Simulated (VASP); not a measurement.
Runs of VASP 6.6.1 on PmSe. Symmetry: F-43m, No. 216, cubic system. The conventional cell has a = 6.446 Å, b = 6.446 Å, c = 6.446 Å, α = 90.00°, β = 90.00°, γ = 90.00°. Around Pm (site symmetry -43m) lie 4 Se at 2.79 Å. Se (site symmetry -43m) is surrounded by 4 Pm at 2.79 Å. The cell comes from a database or a generator and needn't be the stable form of this composition.

```csv
level,spin,U,fixed moment (μB),gap on the mesh (eV),pressure (GPa),moment (μB)
LDA+U,"collinear, zero start",Pm f U = 4 eV,-,none,2.1,4.87
LDA+U,"collinear, ferromagnetic start",Pm f U = 4 eV,0,-,1.2,0.00
LDA+U,"collinear, random start",Pm f U = 6 eV,-,none,(b),4.67
PBE+U,"collinear, ferromagnetic start",Pm f U = 5 eV,-,none,5.8,5.00
LDA+U,"collinear, random start",Pm f U = 4 eV,-,none,(a),0.93
```

Alike in all rows: task single point; potentials or basis VASP PAW PBE potentials, release 64 (Pm, Se); cell as given; k mesh 5 × 5 × 5; cutoff (eV) 520; smearing gaussian 0.05 eV.

Question: Fill in the values left out.

Answer: (a) 1.7; (b) 1.6.

Caveats: the magnetic or orbital state may not be the lowest; spin-orbit coupling is left out, which moves the levels of the heavy elements; the PAW data sets were made with another functional, which shifts forces and pressure a little (some runs); the moment is held away from its start (some runs); the total moment is fixed, so each spin has its own Fermi level (some runs).

A k mesh can miss the band edges, and the runs leave out spin-orbit coupling on Pm, Se.

A gap of «none» marks a metal or a gap under the smearing width.

Wall time of the runs with 2 atoms in the input: LDA+U single point (4 runs), 52 s to 2.4 min each; PBE+U single point, 2.2 min. They ran on one MPI rank of Intel Xeon Platinum 8375C (Ice Lake). Launch command: `mpirun -np 1 vasp_std > vasp.out`. The times give a sense of scale, and aren't a controlled comparison. The hosts were shared with other jobs, which can slow a run.

Refining the calculation:

The output of one of the VASP runs behind these results (PmSe, LDA+U, 5×5×5 mesh) holds a warning:

```
Your highest band is occupied at some k-points! Unless you are
performing a calculation for an insulator or semiconductor, without
unoccupied bands, you have included TOO FEW BANDS!! Please increase
the parameter NBANDS in file INCAR to ensure that the highest band
is unoccupied at all k-points. It is always recommended to include
a few unoccupied bands to accelerate the convergence of
molecular-dynamics runs (even for insulators or semiconductors),
since the presence of unoccupied bands improves wavefunction
prediction and helps to suppress 'band-crossings'.
```

With 14 bands the highest one wasn't always empty. A run without an empty band can't tell whether further states should be occupied, and if they should, its results are off.

The run was repeated with this line in the INCAR, and nothing else changed:

```
NBANDS = 20
```

The warning no longer appears.

|  | first run | second run |
| --- | --- | --- |
| energy per atom, σ → 0 (eV) | -6.8970 | -6.7669 |
| pressure (GPa) | 2.08 | 2.55 |
| size of the cell's net moment (μB) | 4.87 | 4.91 |

With the change the energy per atom rises by 0.1301 eV and the pressure rises by 0.47 GPa. The second run ends at a higher free energy than the first, so it may have settled in another state. The other settings and the input cell are as before, and weren't tested.

Both runs used VASP 6.6.1, the later one in a build with local bug fixes that don't change this comparison. The second took 48 s on one core of an Intel Xeon 6975P-C, on a shared host.
